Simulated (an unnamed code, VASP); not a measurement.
# AlIn2N3 in two plane-wave programs

Aim: how closely do two programs agree when they are given the same cell, functional and k mesh? The cell is taken from a series of runs on this material, whose earlier steps may have relaxed, scaled, displaced or heated it; both programs get it as it stands.

Program: the unnamed code. Level of theory: plane waves, with VASP 6.6.1 beside it; G0W0 gap at HSE06 form with 40 % exact exchange, screening 0.2078 1/A. Results are calculated unless marked as measured.

**1. Set-up**

Symmetry: Cmc2_1, No. 36, orthorhombic system. Conventional cell: a = 10.296 Å, b = 5.926 Å, c = 5.500 Å, α = 90.00°, β = 90.00°, γ = 90.00°. Al has 4 N at 1.90 to 1.92 Å nearest. Nearest to In lie 4 N at 2.18 to 2.20 Å. N has 1 Al at 1.90 Å and 3 In at 2.18 to 2.20 Å nearest. N has 2 Al at 1.91 to 1.92 Å and 2 In at 2.19 Å nearest. Farther neighbours and most contacts between anions are not listed.

As a file:

```cif
data_structure
_symmetry_space_group_name_H-M 'P 1'
_symmetry_Int_Tables_number 1
_cell_length_a 5.9398
_cell_length_b 5.9398
_cell_length_c 5.5000
_cell_angle_alpha 90.000
_cell_angle_beta 90.000
_cell_angle_gamma 59.843
_cell_volume 167.79
loop_
_atom_site_label
_atom_site_type_symbol
_atom_site_fract_x
_atom_site_fract_y
_atom_site_fract_z
_atom_site_occupancy
Al1 Al 0.34124 0.65876 0.98922 1
Al2 Al 0.65876 0.34124 0.48922 1
In3 In 0.98830 0.33541 0.98712 1
In4 In 0.66459 0.01171 0.98712 1
In5 In 0.01171 0.66459 0.48712 1
In6 In 0.33541 0.98830 0.48712 1
N7 N 0.96886 0.33296 0.38564 1
N8 N 0.66704 0.03114 0.38564 1
N9 N 0.03114 0.66704 0.88564 1
N10 N 0.33296 0.96886 0.88564 1
N11 N 0.36864 0.63136 0.33727 1
N12 N 0.63136 0.36864 0.83727 1
```

**2. VASP: G0W0 gap, HSE06 form with 40 % exact exchange, screening 0.2078 1/A**

Quasiparticle shifts depend on high empty states and on the cores, so they are the hardest test of two PAW sets.

Lines of VASP's logs that name or quote its potential files are left out.

The run reads the wave functions of an earlier VASP run, which isn't shown here.

Input file INCAR:

```
SYSTEM = AlIn2N3
PREC = Accurate
ENCUT = 450
ISMEAR = 0
SIGMA = 0.01
LREAL = .FALSE.
LHFCALC = .TRUE.
AEXX = 0.25
GGA = PE
HFSCREEN = 0.2
LASPH = .TRUE.
NBANDS = 744
PRECFOCK = Fast
ALGO = EVGW0
NELMGW = 1
ENCUTGW = 150
NOMEGA = 64
NBANDSGW = 56
LWAVE = .FALSE.
LCHARG = .FALSE.
```

Input file POSCAR:

```
AlIn2N3
1.0
    5.1481021059     -2.9628729689      0.0000000000
    5.1481021059      2.9628729689      0.0000000000
    0.0000000000      0.0000000000      5.5000380000
Al In N
2 4 6
Direct
    0.3412430000      0.6587570000      0.9892180000
    0.6587570000      0.3412430000      0.4892180000
    0.9882950000      0.3354130000      0.9871210000
    0.6645870000      0.0117050000      0.9871210000
    0.0117050000      0.6645870000      0.4871210000
    0.3354130000      0.9882950000      0.4871210000
    0.9688550000      0.3329590000      0.3856370000
    0.6670410000      0.0311450000      0.3856370000
    0.0311450000      0.6670410000      0.8856370000
    0.3329590000      0.9688550000      0.8856370000
    0.3686430000      0.6313570000      0.3372660000
    0.6313570000      0.3686430000      0.8372660000
```

Input file KPOINTS:

```
Automatic mesh
0
Gamma
3 3 2
0 0 0
```

The projector-augmented-wave data sets are Al_GW, In_d_GW and N_GW (PBE family, release 64).

Run with:

```bash
$ mpirun -np 8 vasp_std
```

Numbers of over 12 decimals in the logs are rounded to 6 here.

The program printed:

```text
[banner, memory and clock lines left out]
running    8 mpi-ranks, on    1 nodes
 distrk:  each k-point on    8 cores,    1 groups
 distr:  one band on    1 cores,    8 groups

 POSCAR found type information on POSCAR AlInN
 POSCAR found :  3 types and      12 ions
|                                                                             |
|           W    W    AA    RRRRR   N    N  II  N    N   GGGG   !!!           |
|           W    W   A  A   R    R  NN   N  II  NN   N  G    G  !!!           |
|           W    W  A    A  R    R  N N  N  II  N N  N  G       !!!           |
|           W WW W  AAAAAA  RRRRR   N  N N  II  N  N N  G  GGG   !            |
|           WW  WW  A    A  R   R   N   NN  II  N   NN  G    G                |
|           W    W  A    A  R    R  N    N  II  N    N   GGGG   !!!           |
|                                                                             |
|     For optimal performance we recommend to set                             |
|       NCORE = 2 up to number-of-cores-per-socket                            |
|     NCORE specifies how many cores store one orbital (NPAR=cpu/NCORE).      |
|     This setting can greatly improve the performance of VASP for DFT.       |
|     The default, NCORE=1 might be grossly inefficient on modern             |
|     multi-core architectures or massively parallel machines. Do your [...]  |
|     Unfortunately you need to use the default for GW and RPA                |
|     calculations (for HF NCORE is supported but not extensively tested      |
|     yet).                                                                   |
|                                                                             |

|                                                                             |
|           W    W    AA    RRRRR   N    N  II  N    N   GGGG   !!!           |
|           W    W   A  A   R    R  NN   N  II  NN   N  G    G  !!!           |
|           W    W  A    A  R    R  N N  N  II  N N  N  G       !!!           |
|           W WW W  AAAAAA  RRRRR   N  N N  II  N  N N  G  GGG   !            |
|           WW  WW  A    A  R   R   N   NN  II  N   NN  G    G                |
|           W    W  A    A  R    R  N    N  II  N    N   GGGG   !!!           |
|                                                                             |
|     The default for ENCUTGWSOFT is different in this version of VASP.       |
|     please manually set ENCUTGWSOFT =150 in the INCAR file.                 |
|                                                                             |

 LDA part: xc-table for (Slater+PW92), standard interpolation
 found WAVECAR, reading the header
 POSCAR, INCAR and KPOINTS ok, starting setup
 FFT: planning ... GRIDC
 FFT: planning ... GRID_SOFT
 FFT: planning ... GRID
 reading WAVECAR
 the WAVECAR file was read successfully
 initial charge from wavefunction

 The Fermi energy was updated, please check that it is located mid-gap
 values below the HOMO (VB) or above the LUMO (CB) will cause erroneous energies
 E-fermi :   4.7099

 calculate exact exchange contribution
 the WAVEDER file was read successfully
energies w=
    0.000    0.000    0.474    0.000    0.946    0.000    1.417    0.000
    1.884    0.000    2.348    0.000    2.807    0.000    3.260    0.000
    3.708    0.000    4.150    0.000    4.585    0.000    5.015    0.000
    5.439    0.000    5.857    0.000    6.269    0.000    6.677    0.000
    7.081    0.000    7.481    0.000    7.878    0.000    8.273    0.000
    8.666    0.000    9.059    0.000    9.452    0.000    9.846    0.000
   10.243    0.000   10.642    0.000   11.045    0.000   11.455    0.000
   11.870    0.000   12.294    0.000   12.727    0.000   13.172    0.000
   13.629    0.000   14.101    0.000   14.590    0.000   15.098    0.000
   15.628    0.000   16.184    0.000   16.769    0.000   17.386    0.000
   18.041    0.000   18.739    0.000   19.487    0.000   20.291    0.000
   21.162    0.000   22.109    0.000   23.147    0.000   24.290    0.000
   25.559    0.000   26.979    0.000   28.580    0.000   30.403    0.000
   32.499    0.000   34.938    0.000   37.815    0.000   41.259    0.000
   45.457    0.000   50.688    0.000   57.381    0.000   66.242    0.000
   78.510    0.000   96.590    0.000  125.830    0.000  181.022    0.000
 responsefunction array rank=     736
 LDA part: xc-table for (Slater+PW92), standard interpolation

 allocating   8 responsefunctions rank=   736
 shmem allocating  64 responsefunctions rank=   736
 response function shared by NCSHMEM nodes    1
 Doing            8  frequencies on each core in blocks of           64
NQ=   1    0.0000    0.0000    0.0000,
|.........|.........|.........|.........|.........|.........|.........|.........
 performed       1775000 updates of chi_q(r,r)
 total number of BLAS operations       6742.65 Gflops
NQ=   2    0.3333    0.0000    0.0000,
|.........|.........|.........|.........|.........|.........|.........|.........
 performed       4383000 updates of chi_q(r,r)
 total number of BLAS operations      16910.42 Gflops
NQ=   3    0.3333    0.3333    0.0000,
|.........|.........|.........|.........|.........|.........|.........|.........
 performed       6658000 updates of chi_q(r,r)
 total number of BLAS operations      25829.95 Gflops
NQ=   4   -0.3333    0.3333    0.0000,
|.........|.........|.........|.........|.........|.........|.........|.........
 performed       8766000 updates of chi_q(r,r)
 total number of BLAS operations      34819.92 Gflops
NQ=   5    0.0000    0.0000    0.5000,
|.........|.........|.........|.........|.........|.........|.........|.........
 performed      10541000 updates of chi_q(r,r)
 total number of BLAS operations      41195.82 Gflops
NQ=   6    0.3333    0.0000    0.5000,
|.........|.........|.........|.........|.........|.........|.........|.........
 performed      13149000 updates of chi_q(r,r)
 total number of BLAS operations      51363.59 Gflops
NQ=   7    0.3333    0.3333    0.5000,
|.........|.........|.........|.........|.........|.........|.........|.........
 performed      15424000 updates of chi_q(r,r)
 total number of BLAS operations      60232.23 Gflops
NQ=   8   -0.3333    0.3333    0.5000,
|.........|.........|.........|.........|.........|.........|.........|.........
 performed      17532000 updates of chi_q(r,r)
 total number of BLAS operations      68171.13 Gflops
 resolving degeneracies of screened two electron integrals

 calculate QP shifts <psi_nk| G(iteration)W_0 |psi_nk>: iteration 1
 entering main loop
```

From OUTCAR (step 2):

```text
ion  position               nearest neighbor table
   1  0.341  0.659  0.989-   9 1.90  10 1.90  12 1.91  11 1.92
   2  0.659  0.341  0.489-   7 1.90   8 1.90  11 1.91  12 1.92
   3  0.988  0.335  0.987-   9 2.18  10 2.18  12 2.19   7 2.20
   4  0.665  0.012  0.987-  10 2.18   9 2.18  12 2.19   8 2.20
   5  0.012  0.665  0.487-   7 2.18   8 2.18  11 2.19   9 2.20
   6  0.335  0.988  0.487-   8 2.18   7 2.18  11 2.19  10 2.20
   7  0.969  0.333  0.386-   2 1.90   5 2.18   6 2.18   3 2.20
   8  0.667  0.031  0.386-   2 1.90   6 2.18   5 2.18   4 2.20
   9  0.031  0.667  0.886-   1 1.90   3 2.18   4 2.18   5 2.20
  10  0.333  0.969  0.886-   1 1.90   4 2.18   3 2.18   6 2.20
  11  0.369  0.631  0.337-   2 1.91   1 1.92   5 2.19   6 2.19
  12  0.631  0.369  0.837-   1 1.91   2 1.92   3 2.19   4 2.19

  LATTYP: Found a base centered orthorhombic cell.
 ALAT       =     5.9257459378
 B/A-ratio  =     1.7375372350
 C/A-ratio  =     0.9281596035

 Subroutine GETGRP returns: Found  4 space group operations
 (whereof  2 operations were pure point group operations)

The static configuration has the point symmetry C_1h.
 The point group associated with its full space group is C_2v.

 Found      8 irreducible k-points:

   k-points           NKPTS =      8   k-points in BZ     NKDIM =     18   number of bands    NBANDS=    744

   dimension x,y,z NGX =    42 NGY =   42 NGZ =   40
   dimension x,y,z NGXF=    84 NGYF=   84 NGZF=   80

   ENCUT  =  450.0 eV  33.07 Ry    5.75 a.u.  10.27 10.27  9.51*2*pi/ulx,y,z

   NELECT =      88.0000    total number of electrons

  energy-cutoff  :      450.00
  volume of cell :      167.79
      direct lattice vectors                 reciprocal lattice vectors
     5.148102106 -2.962872969  0.000000000     0.097123171 -0.168755126  0.000000000
     5.148102106  2.962872969  0.000000000     0.097123171  0.168755126  0.000000000
     0.000000000  0.000000000  5.500038000     0.000000000  0.000000000  0.181816926

 k-points in reciprocal lattice and weights: Automatic mesh
   0.00000000  0.00000000  0.00000000       0.056
   0.33333333  0.00000000  0.00000000       0.222
   0.33333333  0.33333333  0.00000000       0.111
  -0.33333333  0.33333333  0.00000000       0.111
   0.00000000  0.00000000  0.50000000       0.056
   0.33333333  0.00000000  0.50000000       0.222
   0.33333333  0.33333333  0.50000000       0.111
  -0.33333333  0.33333333  0.50000000       0.111

 E-fermi :   4.7099

 QP shifts <psi_nk| G(iteration)W_0 |psi_nk>: iteration 1
 for sc-GW calculations column KS-energies equals QP-energies in previous step
 and V_xc(KS)=  KS-energies - (<T + V_ion + V_H > + <T+V_H+V_ion>^1  + <V_x>^1)
 k-point   1 :       0.0000    0.0000    0.0000
  band No.  KS-energies  QP-energies   sigma(KS)   V_xc(KS)     V^pw_x(r,r')   Z            occupation Imag(sigma)
    ...
     41       3.1110       3.0749     -16.8651     -16.8180     -19.5929       0.7648       2.0000       0.0685
     42       3.6802       3.6759     -17.3600     -17.3543     -20.1565       0.7639       2.0000       0.0692
     43       3.7360       3.7498     -17.3627     -17.3807     -20.0207       0.7670       2.0000       0.0671
     44       3.7443       3.7630     -17.4588     -17.4832     -20.1407       0.7669       2.0000       0.0685
     45       5.6754       5.9175     -11.8573     -12.1606      -8.5831       0.7982       0.0000      -0.0275
     46       8.4493       8.6490     -11.1079     -11.3571      -6.9850       0.8018       0.0000      -0.0286
     47       9.8816       9.9254      -9.1319      -9.1862      -5.0180       0.8060       0.0000      -0.0434
     48      10.1992      10.1957      -8.7348      -8.7305      -4.5956       0.8089       0.0000      -0.0450
    ...

 k-point   2 :       0.3333    0.0000    0.0000
  band No.  KS-energies  QP-energies   sigma(KS)   V_xc(KS)     V^pw_x(r,r')   Z            occupation Imag(sigma)
    ...
     41       2.5594       2.5016     -16.3876     -16.3116     -19.1883       0.7601       2.0000       0.0708
     42       2.9613       2.9148     -16.5194     -16.4585     -19.1881       0.7638       2.0000       0.0684
     43       3.3847       3.3772     -17.1208     -17.1110     -19.8682       0.7644       2.0000       0.0683
     44       3.4062       3.3865     -17.0967     -17.0709     -19.8878       0.7634       2.0000       0.0687
     45       7.4721       7.7827     -12.8397     -13.2348      -9.4327       0.7863       0.0000      -0.0278
     46       9.4694       9.7649     -12.4152     -12.7930      -8.2698       0.7822       0.0000      -0.0351
     47       9.6608       9.9457     -12.3055     -12.6691      -8.0589       0.7838       0.0000      -0.0334
     48      10.2445      10.4213     -10.8568     -11.0792      -6.5906       0.7948       0.0000      -0.0374
    ...

 k-point   3 :       0.3333    0.3333    0.0000
  band No.  KS-energies  QP-energies   sigma(KS)   V_xc(KS)     V^pw_x(r,r')   Z            occupation Imag(sigma)
    ...
     41       2.7416       2.7009     -16.6936     -16.6402     -19.5449       0.7614       2.0000       0.0701
     42       2.7514       2.6956     -16.5320     -16.4588     -19.2833       0.7621       2.0000       0.0683
     43       3.4231       3.4171     -17.0355     -17.0276     -19.7236       0.7651       2.0000       0.0674
     44       3.4413       3.4227     -17.0790     -17.0546     -19.8598       0.7636       2.0000       0.0687
     45       7.4613       7.7695     -12.8070     -13.1985      -9.4048       0.7872       0.0000      -0.0278
     46       9.4417       9.7192     -12.1185     -12.4709      -7.9006       0.7875       0.0000      -0.0320
     47       9.6090       9.9024     -12.3862     -12.7614      -8.2265       0.7820       0.0000      -0.0363
     48       9.9504      10.1800     -11.3868     -11.6779      -7.1476       0.7888       0.0000      -0.0366
    ...

 k-point   4 :      -0.3333    0.3333    0.0000
  band No.  KS-energies  QP-energies   sigma(KS)   V_xc(KS)     V^pw_x(r,r')   Z            occupation Imag(sigma)
    ...
     41       2.9090       2.8582     -16.4105     -16.3438     -19.1360       0.7611       2.0000       0.0687
     42       2.9489       2.9329     -17.0130     -16.9920     -19.9418       0.7610       2.0000       0.0690
     43       3.2223       3.1994     -16.9516     -16.9216     -19.6936       0.7639       2.0000       0.0683
     44       3.6181       3.6206     -17.1265     -17.1297     -19.7251       0.7670       2.0000       0.0682
     45       8.6493       8.9579     -12.7002     -13.0934      -8.7926       0.7847       0.0000      -0.0318
     46       8.7145       9.0027     -12.4051     -12.7714      -8.4564       0.7869       0.0000      -0.0326
     47       8.9890       9.2087     -11.3968     -11.6742      -7.4121       0.7921       0.0000      -0.0376
     48      10.1124      10.2974     -10.9509     -11.1831      -6.5366       0.7967       0.0000      -0.0319
    ...

[... 4 further parts left out ...]
```

The k-mesh is coarse for exact exchange; levels may shift by about 0.1 eV on a finer one.

**Correction: the share of exact exchange, and the frequency grid**

The two programs did not start from the same functional. The comparison was meant to have 40 % exact exchange, as the headings say and as the unnamed code was given, but the INCAR of VASP's run of step 2 has AEXX = 0.25. That is a valid input, so VASP had no reason to object, and the first comparison says nothing about the programs. The ground state, the empty bands and the GW step all have to be run again with the right share.

The frequency grid is coarse too. NOMEGA = 64 has to cover frequencies up to 181 eV, and near 10 eV its points are 0.40 eV apart. Unless CSHIFT is set, fewer frequencies also mean a wider broadening of the response, and a wide broadening shifts the quasiparticle levels.

The rerun takes more frequencies, sets the end of the grid's dense part (OMEGAMAX), and fixes CSHIFT so that grid and broadening can be tested one at a time. After a fresh ground state and empty bands, the GW step runs with these changes:

```diff
-AEXX = 0.25
+AEXX = 0.4
-HFSCREEN = 0.2
+HFSCREEN = 0.2078
-NOMEGA = 64
+NOMEGA = 384
+MAXMEM = 1400
+OMEGAMAX = 30
+CSHIFT = 0.2
```

MAXMEM only caps each rank's memory. Started by `mpirun -np 31 vasp_std`, it gives these band edges in OUTCAR:

```text
 k-point   1 :       0.0000    0.0000    0.0000
  band No.  KS-energies  QP-energies   sigma(KS)   V_xc(KS)     V^pw_x(r,r')   Z            occupation Imag(sigma)
    ...
     44       3.2639       3.5812     -17.5399     -17.9424     -20.1706       0.7885       2.0000       0.0023
     45       5.8688       6.0611     -11.5621     -11.7956      -8.2682       0.8237       0.0000      -0.0448
```

All runs of the test:

| run | NOMEGA | OMEGAMAX (eV) | CSHIFT (eV) | spacing near 10 eV (eV) | gap (eV) |
| --- | --- | --- | --- | --- | --- |
| first run | 64 | default | default | 0.40 | 2.155 |
| with AEXX mended | 64 | default | default | 0.42 | 2.485 |
| test | 192 | 30 | 0.4 | 0.30 | 2.491 |
| test | 192 | 30 | 0.2 | 0.30 | 2.479 |
| rerun | 384 | 30 | 0.2 | 0.15 | 2.480 |

Doubling the grid from 192 to 384 points moves the gap by under 1 meV. Halving the broadening from 0.4 to 0.2 eV moves it by 12 meV. The rerun is thus converged in the frequency integration to about 0.02 eV. The first run was on 8 MPI ranks of AMD EPYC 9R14 (Zen 4), shared host. The new runs used another build of VASP 6.6.1, on 31 MPI ranks of AMD EPYC (Zen 3) in a virtual machine, shared host.

The quasiparticle gap on this mesh is 2.48 eV, not 2.15 eV: the first set-up put it 0.33 eV (13 %) too low. The reruns keep the bands, response cutoff and k mesh of the first, so they say nothing about convergence in those.

(Continued in part 2 of 2.)

[Lines on the potential files, build, host, timing and source positions are cut from VASP's logs without a mark.]

[Logs are printed without paths, hosts, clocks, repeated set-up lines and the standing remarks that a program may print on its own settings, such as how far it seeks lower states.]

[Hosts, paths, dates, database ids (printed as entryN), source tags and the programs' standing remarks are cut or masked in the printed files.]
